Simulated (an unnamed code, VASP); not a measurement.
**Two plane-wave programs on CsC2**

INCAR

```
SYSTEM = CsC2
PREC     = Accurate       ! precision mode
ENCUT    = 600            ! plane-wave cutoff, eV
EDIFF    = 1E-7           ! SCF threshold, eV
ISMEAR   = 0              ! smearing method
SIGMA    = 0.1            ! smearing width, eV
LREAL    = .FALSE.        ! projectors in reciprocal space
LASPH    = .TRUE.         ! aspherical terms in the spheres
NELM     = 150            ! most SCF steps
ALGO     = Normal         ! electronic algorithm
ISIF     = 3              ! what is computed and relaxed
LWAVE    = .FALSE.        ! write WAVECAR
LCHARG   = .FALSE.        ! write CHGCAR
ISPIN    = 2              ! spin polarisation
MAGMOM   = 0 0 1 1 1 1    ! initial moments
LORBIT   = 11             ! projections on sites
GGA      = PE             ! functional
IBRION   = 2              ! ionic algorithm
NSW      = 90             ! ionic steps
EDIFFG   = -0.04          ! ionic threshold
```

The input KPOINTS:

```
Automatic mesh
0
G
  4 4 4
  0 0 0
```

The input POSCAR:

```
CsC2
1.0
    5.4741075700      0.0000000000      0.0000000000
    0.0000000000      5.4741075700      0.0000000000
    0.0000000000      0.0000000000      5.4741075700
Cs C
2 4
Direct
    0.0000000000      0.0000000000      0.0000000000
    0.5000000000      0.5000000000      0.5000000000
    0.2500000000      0.2500000000      0.2500000000
    0.2500000000      0.7500000000      0.7500000000
    0.7500000000      0.7500000000      0.2500000000
    0.7500000000      0.2500000000      0.7500000000
```

Input for the unnamed code:

```yaml
crystal:
  lattice:
    - [5.47410757, 0.0, 0.0]
    - [0.0, 5.47410757, 0.0]
    - [0.0, 0.0, 5.47410757]
  atoms:
    - { symbol: Cs, position: [0.0, 0.0, 0.0] }
    - { symbol: Cs, position: [0.5, 0.5, 0.5] }
    - { symbol: C, position: [0.25, 0.25, 0.25], spin: 1.0 }
    - { symbol: C, position: [0.25, 0.75, 0.75], spin: 1.0 }
    - { symbol: C, position: [0.75, 0.75, 0.25], spin: 1.0 }
    - { symbol: C, position: [0.75, 0.25, 0.75], spin: 1.0 }
basis:
  ecutwfc: 420
kpoints:
  mp_grid: { grid: [4, 4, 4] }
hamiltonian:
  xc: pbe
scf:
  occupations: { method: gaussian, width: 0.1 }
  lower_state_search: "off"
output:
  forces: true
  stress: true
  eigenvalues: true
  populations: true
magnetization:
  spin_polarized: true
relax:
  adjacent_minimum: "off"
  f_tol: 0.04
  max_steps: 70
  cell: { stress_tol: 0.4 }
```

Change from the starting cell: species swapped into the Ag2O type (Pn-3m, No. 224).

Alike in both runs: task relaxation of cell and atoms; functional PBE; k mesh 4 × 4 × 4; occupations gaussian, width 0.1 eV; collinear spin.

|  | VASP | unnamed code |
| --- | --- | --- |
| version | VASP 6.6.1 | unnamed code |
| potentials or method | VASP PAW PBE potentials, release 64 (Cs_sv, C) | scalar-relativistic, plane waves, PAW |
| plane-wave cutoff (eV) | 600 | 420 |
| valence electrons in the cell | 34 | 34 |

```csv
,VASP,unnamed code,unnamed code less VASP
"gap on the k mesh at the Fermi level, each at its own relaxed structure (eV)",none,none,-
net moment per atom (μB),1.67,1.67,0.000
size of the moment on the site where the two differ most (μB),1.10,1.99,+0.888
relaxed volume (Å³/atom),55.34,59.99,+4.653
relaxed length of the cell vector where the two differ most in proportion (Å),6.924,7.113,+0.1889
```

Site moments also hang on the region over which each program counts them. A gap of «none» marks a metal or a gap that the smearing closes.

Neither program's run includes spin-orbit coupling. Noted on VASP's run: the volume moved by over 15 %; too few bands were computed for a metal, which may touch its energy and stress.

Run times:

|  | unnamed code | VASP |
| --- | --- | --- |
| wall time | 180 s | not given |
| run on | 1 thread | 1 core |
| processor | Arm Neoverse N1 | Intel Xeon Platinum 8259CL (Skylake/Cascade Lake) |
| launch command | `dft run input.yaml --threads 1 --pin off --max-ram 2560MiB --backend cpu --events-out ev --progress --plain --runs-dir out` | `mpirun -np 1 vasp_std > vasp.out` |

Each time is that of a single run on a host shared with other jobs, which can slow it. The unnamed code's time covers its whole relaxation, of 10 steps. The unnamed code was a development build. These times show the scale of the cost.

A closer look at the VASP input:

There is a warning in the output of the VASP run above:

```
Your highest band is occupied at some k-points! Unless you are
performing a calculation for an insulator or semiconductor, without
unoccupied bands, you have included TOO FEW BANDS!! Please increase
the parameter NBANDS in file INCAR to ensure that the highest band
is unoccupied at all k-points. It is always recommended to include
a few unoccupied bands to accelerate the convergence of
molecular-dynamics runs (even for insulators or semiconductors),
since the presence of unoccupied bands improves wavefunction
prediction and helps to suppress 'band-crossings'.
```

With 23 bands the highest one wasn't always empty. A run without an empty band can't tell whether further states should be occupied, and if they should, its results are off.

The run was repeated with this line in the INCAR, and nothing else changed:

```
NBANDS = 33
```

The warning no longer appears.

|  | first run | second run |
| --- | --- | --- |
| relaxed volume per atom (Å³) | 55.34 | 55.39 |
| relaxed length of the first cell vector (Å) | 6.924 | 6.927 |
| size of the cell's net moment (μB) | 10.00 | 10.00 |

Here the values hardly move, which could only be known by checking.

Both runs used VASP 6.6.1, the later one in a build with local bug fixes.
